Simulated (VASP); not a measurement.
As:

```
As
1.0
     2.95798    0.00000    0.00000
    -1.47899    2.56169    0.00000
     0.00000    0.00000    9.66077
As
4
Direct
  0.00000 0.00000 0.00000
  0.00000 0.00000 0.50000
  0.33333 0.66667 0.25000
  0.66667 0.33333 0.75000
```

This isn't the form of As at room conditions, which is rhombohedral.

- Program: VASP 6.6.1
- Task: relaxation of cell and atoms
- Functional: BLYP
- Potentials or basis: VASP PAW PBE potentials, release 64 (As)
- Cutoff: 600 eV
- k mesh: 12 × 12 × 4
- Occupations: fermi-dirac, width 0.1 eV
- Spin: no spin polarisation

At the start: pressure 13.5 GPa; volume 18.30 Å³/atom.

Where does the relaxation end?

Over 18 steps the energy falls by 121.3 meV/atom and the volume is 21.74 Å³/atom (+18.8 %); space group P6_3/mmc (No. 194, to 0.1 Å) before and after.

The path:
```
step  energy change (eV)  largest force (eV/Å)  pressure (GPa)  volume (Å³)
   1              0.0000                0.0000           13.47        73.20
   2             -0.3967                0.0000           -3.31        90.75
   3             -0.4529                0.0000            0.03        85.40
   4             -0.4529                0.0000           -0.16        85.66
   5             -0.4575                0.0000           -0.14        85.65
   6             -0.4665                0.0000            0.01        85.58
   7             -0.4712                0.0000            0.73        85.32
   8             -0.4101                0.0000            3.19        84.33
   9             -0.4728                0.0000            0.87        85.26
  10             -0.4730                0.0000            1.71        84.86
  11             -0.4761                0.0000            1.16        85.12
  12             -0.4765                0.0000            1.41        85.00
  13             -0.4791                0.0000            1.20        85.36
  14             -0.4807                0.0000            0.95        85.82
  15             -0.4808                0.0000            0.90        85.94
  16             -0.4827                0.0000            0.68        86.18
  17             -0.4851                0.0000            0.08        86.89
  18             -0.4851                0.0000            0.02        86.96
```

Final structure:
```yaml
crystal:
  lattice:
    - [2.98191, 0.00000, 0.00000]
    - [-1.49096, 2.58241, 0.00000]
    - [0.00000, 0.00000, 11.29242]
  atoms:
    - { symbol: As, position: [0.00000, 0.00000, 0.00000] }
    - { symbol: As, position: [0.00000, 0.00000, 0.50000] }
    - { symbol: As, position: [0.33333, 0.66667, 0.25000] }
    - { symbol: As, position: [0.66667, 0.33333, 0.75000] }
```

Caveat: the volume moved by over 15 % at a fixed basis, so the end points are rough; the highest band isn't always empty, so the run may have too few bands; the PAW data sets were made with another functional, which shifts forces and pressure a little.

Time and hardware: the BLYP cell relaxation behind this (4 atoms in its input) took 13 min of wall time on one MPI rank of Intel Xeon Platinum 8259CL (Skylake/Cascade Lake). Command: `mpirun -np 1 vasp_std > vasp.out`. The host was shared with other jobs.

Follow-up:

There is a warning in the output of the VASP run above:

```
Your highest band is occupied at some k-points! Unless you are
performing a calculation for an insulator or semiconductor, without
unoccupied bands, you have included TOO FEW BANDS!! Please increase
the parameter NBANDS in file INCAR to ensure that the highest band
is unoccupied at all k-points. It is always recommended to include
a few unoccupied bands to accelerate the convergence of
molecular-dynamics runs (even for insulators or semiconductors),
since the presence of unoccupied bands improves wavefunction
prediction and helps to suppress 'band-crossings'.
```

With 14 bands the highest one wasn't always empty. A run without an empty band can't tell whether further states should be occupied, and if they should, its results are off.

So the calculation was run again with this line in the INCAR, all else as before:

```
NBANDS = 20
```

The warning no longer appears.

|  | first run | second run |
| --- | --- | --- |
| relaxed volume per atom (Å³) | 21.74 | 21.73 |
| relaxed length of the first cell vector (Å) | 2.982 | 2.982 |
| relaxed length of the third cell vector (Å) | 11.292 | 11.288 |

Here the values hardly move, which could only be known by checking.

Both runs used VASP 6.6.1, the later one in a build with local bug fixes. The second took 10 min on one core of an Intel Xeon 6975P-C, on a shared host.
